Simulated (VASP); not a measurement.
## Converging a slab model of Y(0001)

Aim: find which settings matter for a slab model of Y(0001), and what they cost.

Calculated with VASP 6.6.1; PBEsol; plane waves and PAW (Y_sv), in the first sound run; inputs show where later runs differ.

## (1) The structure

The cell holds 7 atoms: 7 Y. Cell: a = 3.650 Å, b = 3.650 Å, c = 35.202 Å, α = 90.0°, β = 90.0°, γ = 60.0°. Vacuum lies along c.

## (2) The base run

The base run sets the number that all others are held against.

INCAR reads:

```
SYSTEM = Y
PREC = Normal
ENCUT = 350
EDIFF = 1E-06
NELM = 120
ISMEAR = 1
SIGMA = 0.1
LREAL = .FALSE.
ALGO = Normal
GGA = PS
NBANDS = 47
LORBIT = 11
LWAVE = .FALSE.
LCHARG = .FALSE.
KPAR = 4
IDIPOL = 3
LDIPOL = .TRUE.
DIPOL = 0.5 0.5 0.5
LVHAR = .TRUE.
LVACPOTAV = .TRUE.
NEDOS = 1500
```

POSCAR reads:

```
Y
1.0
    3.6500000000      0.0000000000      0.0000000000
    1.8250000000      3.1609927238      0.0000000000
    0.0000000000      0.0000000000     35.2024500000
Y
7
Direct
    0.0000000000      0.0000000000      0.2556640234
    0.6666666667      0.6666666667      0.3371093489
    0.0000000000      0.0000000000      0.4185546745
    0.6666666667      0.6666666667      0.5000000000
    0.0000000000      0.0000000000      0.5814453255
    0.6666666667      0.6666666667      0.6628906511
    0.0000000000      0.0000000000      0.7443359766
```

KPOINTS reads:

```
Automatic mesh
0
Gamma
9 9 1
0 0 0
```

Potentials, in the order of the species: Y_sv (PBE family, release 64).

The run is started by

```
> mpirun -np 4 vasp_std
```

Output:

```text
[banner, memory and clock lines left out]
running    4 mpi-ranks, on    1 nodes
 distrk:  each k-point on    1 cores,    4 groups
 distr:  one band on    1 cores,    1 groups

 POSCAR found type information on POSCAR Y
 POSCAR found :  1 types and       7 ions
|                                                                             |
|               ----> ADVICE to this user running VASP <----                  |
|                                                                             |
|     You enforced a specific xc type in the INCAR file but a different       |
|     [... a line on the potential file left out ...]
|     I HOPE YOU KNOW WHAT YOU ARE DOING!                                     |
|                                                                             |

 LDA part: xc-table for (Slater+PW92), standard interpolation
 POSCAR, INCAR and KPOINTS ok, starting setup
 FFT: planning ... GRIDC
 FFT: planning ... GRID_SOFT
 FFT: planning ... GRID
 WAVECAR not read
 entering main loop
       N       E                     dE             d eps       ncg     rms          rms(c)
DAV:   1     0.343481567617E+03    0.34348E+03   -0.32743E+04  1512   0.110E+03
DAV:   2     0.352447004043E+01   -0.33996E+03   -0.32940E+03  1268   0.298E+02
DAV:   3    -0.416971595818E+02   -0.45222E+02   -0.44030E+02  1857   0.552E+01
DAV:   4    -0.491423362028E+02   -0.74452E+01   -0.73690E+01  1944   0.244E+01
DAV:   5    -0.499343674245E+02   -0.79203E+00   -0.79081E+00  1682   0.636E+00    0.670E+01
DAV:   6    -0.864885653349E+02   -0.36554E+02   -0.27592E+02  1696   0.379E+01    0.585E+01
DAV:   7    -0.118699932173E+03   -0.32211E+02   -0.18587E+03  1593   0.382E+01    0.731E+01
DAV:   8    -0.871927889111E+02    0.31507E+02   -0.14843E+02  1322   0.281E+01    0.646E+01
DAV:   9    -0.882300574622E+02   -0.10373E+01   -0.24247E+01  1800   0.102E+01    0.443E+01
DAV:  10    -0.678183373998E+02    0.20412E+02   -0.78674E+00  1624   0.636E+00    0.368E+01
DAV:  11    -0.662871915010E+02    0.15311E+01   -0.29115E+00  1537   0.323E+00    0.321E+01
DAV:  12    -0.559091262408E+02    0.10378E+02   -0.46901E+00  1632   0.396E+00    0.254E+01
DAV:  13    -0.487629156264E+02    0.71462E+01   -0.60139E+00  1600   0.528E+00    0.165E+01
DAV:  14    -0.484438203940E+02    0.31910E+00   -0.18836E+00  1608   0.246E+00    0.148E+01
DAV:  15    -0.483226505988E+02    0.12117E+00   -0.10658E-01  1760   0.707E-01    0.146E+01
DAV:  16    -0.481924480964E+02    0.13020E+00   -0.33197E-02  1568   0.523E-01    0.147E+01
DAV:  17    -0.463883862889E+02    0.18041E+01   -0.20601E+00  1512   0.266E+00    0.757E+00
DAV:  18    -0.461090539279E+02    0.27933E+00   -0.99300E-01  1584   0.250E+00    0.562E+00
DAV:  19    -0.461071768072E+02    0.18771E-02   -0.10654E-01  1498   0.886E-01    0.466E+00
DAV:  20    -0.460871535328E+02    0.20023E-01   -0.15158E-02  1752   0.423E-01    0.460E+00
DAV:  21    -0.474188041048E+02   -0.13317E+01   -0.52320E+00  1480   0.517E+00    0.202E+01
DAV:  22    -0.482972188961E+02   -0.87841E+00   -0.10098E+00  1577   0.209E+00    0.254E+01
DAV:  23    -0.478452293113E+02    0.45199E+00   -0.15333E-01  1465   0.690E-01    0.229E+01
DAV:  24    -0.481616089523E+02   -0.31638E+00   -0.89081E-02  1528   0.559E-01    0.253E+01
DAV:  25    -0.476262541344E+02    0.53535E+00   -0.16702E-01  1401   0.926E-01    0.236E+01
DAV:  26    -0.473068305323E+02    0.31942E+00   -0.11796E-01  1665   0.690E-01    0.213E+01
DAV:  27    -0.478258206885E+02   -0.51899E+00   -0.18032E-01  1441   0.876E-01    0.257E+01
DAV:  28    -0.463524111704E+02    0.14734E+01   -0.21537E+00  1387   0.225E+00    0.135E+01
DAV:  29    -0.461799661016E+02    0.17245E+00   -0.33199E-01  1616   0.957E-01    0.904E+00
DAV:  30    -0.461748394795E+02    0.51266E-02   -0.25731E-02  1536   0.445E-01    0.858E+00
[...]
DAV:  51    -0.460255856369E+02    0.15350E-03   -0.63864E-04  1416   0.390E-02    0.328E-01
DAV:  52    -0.460255884669E+02   -0.28299E-05   -0.10262E-04  1515   0.207E-02    0.306E-01
DAV:  53    -0.460255748015E+02    0.13665E-04   -0.84398E-06  1312   0.998E-03    0.285E-01
DAV:  54    -0.460255555547E+02    0.19247E-04   -0.47645E-05  1408   0.178E-02    0.253E-01
DAV:  55    -0.460255168056E+02    0.38749E-04   -0.10324E-04  1432   0.242E-02    0.225E-01
DAV:  56    -0.460255233687E+02   -0.65630E-05   -0.44910E-05  1376   0.194E-02    0.222E-01
DAV:  57    -0.460255046946E+02    0.18674E-04   -0.90538E-06  1268   0.127E-02    0.198E-01
DAV:  58    -0.460254706693E+02    0.34025E-04   -0.29649E-05  1481   0.201E-02    0.159E-01
DAV:  59    -0.460254478863E+02    0.22783E-04   -0.27927E-05  1474   0.215E-02    0.113E-01
DAV:  60    -0.460254350677E+02    0.12819E-04   -0.25829E-05  1626   0.192E-02    0.743E-02
DAV:  61    -0.460254265010E+02    0.85668E-05   -0.20645E-05  1377   0.156E-02    0.436E-02
DAV:  62    -0.460254274990E+02   -0.99804E-06   -0.65781E-06  1321   0.866E-03
|                                                                             |
|           W    W    AA    RRRRR   N    N  II  N    N   GGGG   !!!           |
|           W    W   A  A   R    R  NN   N  II  NN   N  G    G  !!!           |
|           W    W  A    A  R    R  N N  N  II  N N  N  G       !!!           |
|           W WW W  AAAAAA  RRRRR   N  N N  II  N  N N  G  GGG   !            |
|           WW  WW  A    A  R   R   N   NN  II  N   NN  G    G                |
|           W    W  A    A  R    R  N    N  II  N    N   GGGG   !!!           |
|                                                                             |
|     Did not find any points to average over, which means that no vacuum     |
|     field-free region was found. Please increase the size of  your cell     |
|     in the dimension of the dipole correction to obtain accurate            |
|     workfunction values.                                                    |
|                                                                             |

   1 F= -.46025427E+02 E0= -.46023182E+02  d E =-.673571E-02
```

Wall time 2.4 min (4 MPI ranks of AMD EPYC 7R43, shared host); peak memory 1.1 GiB.

Lines that name or quote the potential files are left out of all logs, and their timing lines are given in words.

Parts of OUTCAR (step 2):

```text
ion  position               nearest neighbor table
   1  0.000  0.000  0.256-   2 3.56   2 3.56   2 3.56
   2  0.667  0.667  0.337-   1 3.56   1 3.56   1 3.56   3 3.56   3 3.56   3 3.56
   3  0.000  0.000  0.419-   4 3.56   4 3.56   4 3.56   2 3.56   2 3.56   2 3.56
   4  0.667  0.667  0.500-   3 3.56   5 3.56   3 3.56   5 3.56   3 3.56   5 3.56
   5  0.000  0.000  0.581-   4 3.56   4 3.56   4 3.56   6 3.56   6 3.56   6 3.56
   6  0.667  0.667  0.663-   7 3.56   7 3.56   7 3.56   5 3.56   5 3.56   5 3.56
   7  0.000  0.000  0.744-   6 3.56   6 3.56   6 3.56

  LATTYP: Found a hexagonal cell.
 ALAT       =     3.6500000000
 C/A-ratio  =     9.6445068493

 Subroutine GETGRP returns: Found 12 space group operations
 (whereof 12 operations were pure point group operations)

The static configuration has the point symmetry D_3h.

 Found     12 irreducible k-points:

   k-points           NKPTS =     12   k-points in BZ     NKDIM =     12   number of bands    NBANDS=     47

   dimension x,y,z NGX =    18 NGY =   18 NGZ =  162
   dimension x,y,z NGXF=    36 NGYF=   36 NGZF=  324

   ENCUT  =  350.0 eV  25.72 Ry    5.07 a.u.   5.57  5.57 53.70*2*pi/ulx,y,z

   NELECT =      77.0000    total number of electrons

 k-points in reciprocal lattice and weights: Automatic mesh
   0.00000000  0.00000000  0.00000000       0.012
   0.11111111 -0.00000000  0.00000000       0.074
   0.22222222 -0.00000000  0.00000000       0.074
   0.33333333  0.00000000  0.00000000       0.074
   0.44444444 -0.00000000  0.00000000       0.074
   0.22222222  0.11111111  0.00000000       0.074
   0.33333333  0.11111111  0.00000000       0.148
   0.44444444  0.11111111  0.00000000       0.148
  -0.44444444  0.11111111  0.00000000       0.074
   0.44444444  0.22222222  0.00000000       0.074
  -0.44444444  0.22222222  0.00000000       0.148
  -0.33333333  0.33333333  0.00000000       0.025

 dipolmoment           0.000000      0.000000      0.000000 electrons x Angstroem

 average (electrostatic) potential at core
       1 -40.6797       2 -40.0568       3 -40.1595       4 -40.1661       5 -40.1595
       6 -40.0568       7 -40.6797

 E-fermi :   0.3421

 k-point     1 :       0.0000    0.0000    0.0000
  band No.  band energies     occupation
    ...
     31      -3.5546      2.00000
     32      -3.0351      2.00000
     33      -2.4305      2.00000
     34      -1.9050      2.00000
     35      -1.6232      2.00000
     36       0.4759     -0.06751
     37       0.4818     -0.06372
     38       1.0335     -0.00000
     39       1.1026     -0.00000
     40       1.1880     -0.00000
    ...

 k-point     2 :       0.1111   -0.0000    0.0000
  band No.  band energies     occupation
    ...
     31      -3.3106      2.00000
     32      -2.7974      2.00000
     33      -2.1959      2.00000
     34      -1.6651      2.00000
     35      -1.3789      2.00000
     36       0.4810     -0.06434
     37       0.5002     -0.04782
     38       0.8006     -0.00000
     39       0.8568     -0.00000
     40       1.0317     -0.00000
    ...

 k-point     3 :       0.2222   -0.0000    0.0000
  band No.  band energies     occupation
    ...
     33      -1.6127      2.00000
     34      -1.0860      2.00000
     35      -0.8000      2.00000
     36       0.2837      1.82521
     37       0.2943      1.71521
     38       0.3870      0.31829
     39       0.4817     -0.06377
     40       0.7653     -0.00000
     41       0.8596     -0.00000
     42       0.9426     -0.00000
    ...

  Total       -4.4480779     -4.4480779     -4.0848457      0.0000000     -0.0000000      0.0000000
  in kB      -17.5466299    -17.5466299    -16.1137635      0.0000000     -0.0000000      0.0000000
  external PRESSURE =     -17.0690078 kB  Pullay stress =       0.0000000 kB

  energy-cutoff  :      350.00
  volume of cell :      406.15
      direct lattice vectors                 reciprocal lattice vectors
     3.650000000  0.000000000  0.000000000     0.273972603 -0.158178156  0.000000000
     1.825000000  3.160992724  0.000000000     0.000000000  0.316356312  0.000000000
     0.000000000  0.000000000 35.202450000     0.000000000  0.000000000  0.028407114

 POSITION                                       TOTAL-FORCE (eV/Angst)
 -----------------------------------------------------------------------------------
      0.00000      0.00000      9.00000         0.000000      0.000000      0.323045
      3.65000      2.10733     11.86707        -0.000000      0.000000     -0.149467
      0.00000      0.00000     14.73415        -0.000000     -0.000000      0.023974
      3.65000      2.10733     17.60122        -0.000000     -0.000000      0.000000
      0.00000      0.00000     20.46830        -0.000000     -0.000000     -0.023974
      3.65000      2.10733     23.33538        -0.000000      0.000000      0.149467
      0.00000      0.00000     26.20245         0.000000     -0.000000     -0.323045
 -----------------------------------------------------------------------------------
    total drift:                               -0.000000     -0.000000     -0.000000

  FREE ENERGIE OF THE ION-ELECTRON SYSTEM (eV)
  ---------------------------------------------------
  free  energy   TOTEN  =       -46.0254274990 eV

  energy  without entropy=      -46.0186917932  energy(sigma->0) =      -46.02318226

 vacuum level on the upper side and lower side of the slab         3.590         3.590

 total charge
# of ion       s       p       d       f       tot
--------------------------------------------------
    1        2.293   6.125   0.894   0.005   9.316
    2        2.277   6.226   0.909   0.006   9.418
    3        2.282   6.211   0.919   0.006   9.418
    4        2.282   6.217   0.913   0.006   9.418
    5        2.282   6.211   0.919   0.006   9.418
    6        2.277   6.226   0.909   0.006   9.418
    7        2.293   6.125   0.894   0.005   9.316
--------------------------------------------------
tot         15.984  43.339   6.358   0.041  65.722

[... 3 further parts left out ...]
```

This run has no spin polarisation. Its electron count is odd, so without a moment it is a metal by construction. The PAW data sets were made with PBE, which is usual practice but a small mismatch for other functionals.

This step gave:

```yaml
electronic_cycles: 62
electrons: 77
free_energy_toten: -46.03 eV
energy_at_zero_smearing: -46.02 eV
fermi_energy: 0.3421 eV
labelled_metallic_from_the_levels_on_this_mesh: yes
dipole_moment: 0, 0, 0 e·Å
vacuum_levels: 3.59, 3.59 eV
work_functions_of_the_upper_and_lower_face: 3.248, 3.248 eV
highest_filled_level_below_the_vacuum: 3.248 eV
```

The planar average of the electrostatic potential oscillates, so the rows of the table below give means over windows of 2.83 Å about each position, cut where the curve ends. Its maxima inside the range that stand out by 2 % of the span (Å: eV): 10.4: 1.06, 13.3: 0.870, 16.2: 0.899, 19.0: 0.899, 21.9: 0.870, 24.8: 1.06. Its minima: 8.9: -6.72, 11.8: -6.24, 14.8: -6.39, 17.6: -6.39, 20.4: -6.39, 23.4: -6.24, 26.3: -6.72.

Zero at the Fermi level. The planar average of the electrostatic potential by height; means over each step:

height (Å), planar average of the electrostatic potential (eV) and a bar from the least value:
```
     1.42       3.25 ##############################
     4.25       3.24 ##############################
     7.08       1.16 ####################
     9.91      -2.91 
    12.73      -2.80 #
    15.57      -2.87 
    18.39      -2.87 
    21.23      -2.88 
    24.05      -2.74 #
    26.88      -2.66 #
    29.71       3.14 #############################
    32.55       3.25 ##############################
```

Density of states in the PAW spheres, an atom over height of the layer and energy from the Fermi level.

Values in states/eV, 22 rows by 7 columns, each cell a mean:
```
1.76 0.61 0.71 0.62 0.71 0.61 1.76
1.35 1.38 1.37 1.32 1.37 1.38 1.35
0.96 0.89 0.87 0.91 0.87 0.89 0.96
0.47 0.51 0.62 0.68 0.62 0.51 0.47
0.53 0.56 0.59 0.58 0.59 0.56 0.53
0.44 0.44 0.42 0.42 0.42 0.44 0.44
0.29 0.37 0.42 0.39 0.42 0.37 0.29
0.15 0.13 0.13 0.16 0.13 0.13 0.15
0.14 0.15 0.16 0.14 0.16 0.15 0.14
0.09 0.07 0.10 0.10 0.10 0.07 0.09
0.06 0.07 0.06 0.05 0.06 0.07 0.06
0.04 0.05 0.05 0.06 0.05 0.05 0.04
0.02 0.03 0.03 0.03 0.03 0.03 0.02
0.00 0.00 0.00 0.01 0.00 0.00 0.00
0.00 0.00 0.00 0.00 0.00 0.00 0.00
0.00 0.00 0.00 0.00 0.00 0.00 0.00
0.00 0.00 0.00 0.00 0.00 0.00 0.00
0.00 0.00 0.00 0.00 0.00 0.00 0.00
0.00 0.00 0.00 0.00 0.00 0.00 0.00
0.00 0.00 0.00 0.00 0.00 0.00 0.00
0.00 0.00 0.00 0.00 0.00 0.00 0.00
0.00 0.00 0.00 0.00 0.00 0.00 0.00
```
Columns: height of the layer (Å) from 9 to 26.2; rows upwards: energy from the Fermi level (eV) from -7.9 to 0.5.

Force by atom:

```
atom  x (eV/Å)  y (eV/Å)  z (eV/Å)   size
  Y1     0.000     0.000     0.323  0.323
  Y2     0.000     0.000    -0.149  0.149
  Y3     0.000     0.000     0.024  0.024
  Y4     0.000     0.000     0.000  0.000
  Y5     0.000     0.000    -0.024  0.024
  Y6     0.000     0.000     0.149  0.149
  Y7     0.000     0.000    -0.323  0.323
```

The highest filled level lies 3.25 eV below the vacuum at the upper face.

Only the dipole across the slab is computed (IDIPOL = 3); zeros along the plane are no results.

The map of layer states is cut here 0.5 eV above the Fermi level, so it leaves out the states above that.

[end of part 1 of 5]

[Lines on the potential files, build, host, timing and source positions are cut from VASP's logs without a mark.]

[Logs are printed without paths, hosts, clocks, repeated set-up lines and the standing remarks that a program may print on its own settings, such as how far it seeks lower states.]

[Hosts, paths, dates, database ids (printed as entryN), source tags and the programs' standing remarks are cut or masked in the printed files.]

[Runs that stopped without an error message from VASP are left out.]

[In band tables of VASP the shares of atoms and orbitals are scaled to a sum of 1 inside the atoms' spheres.]
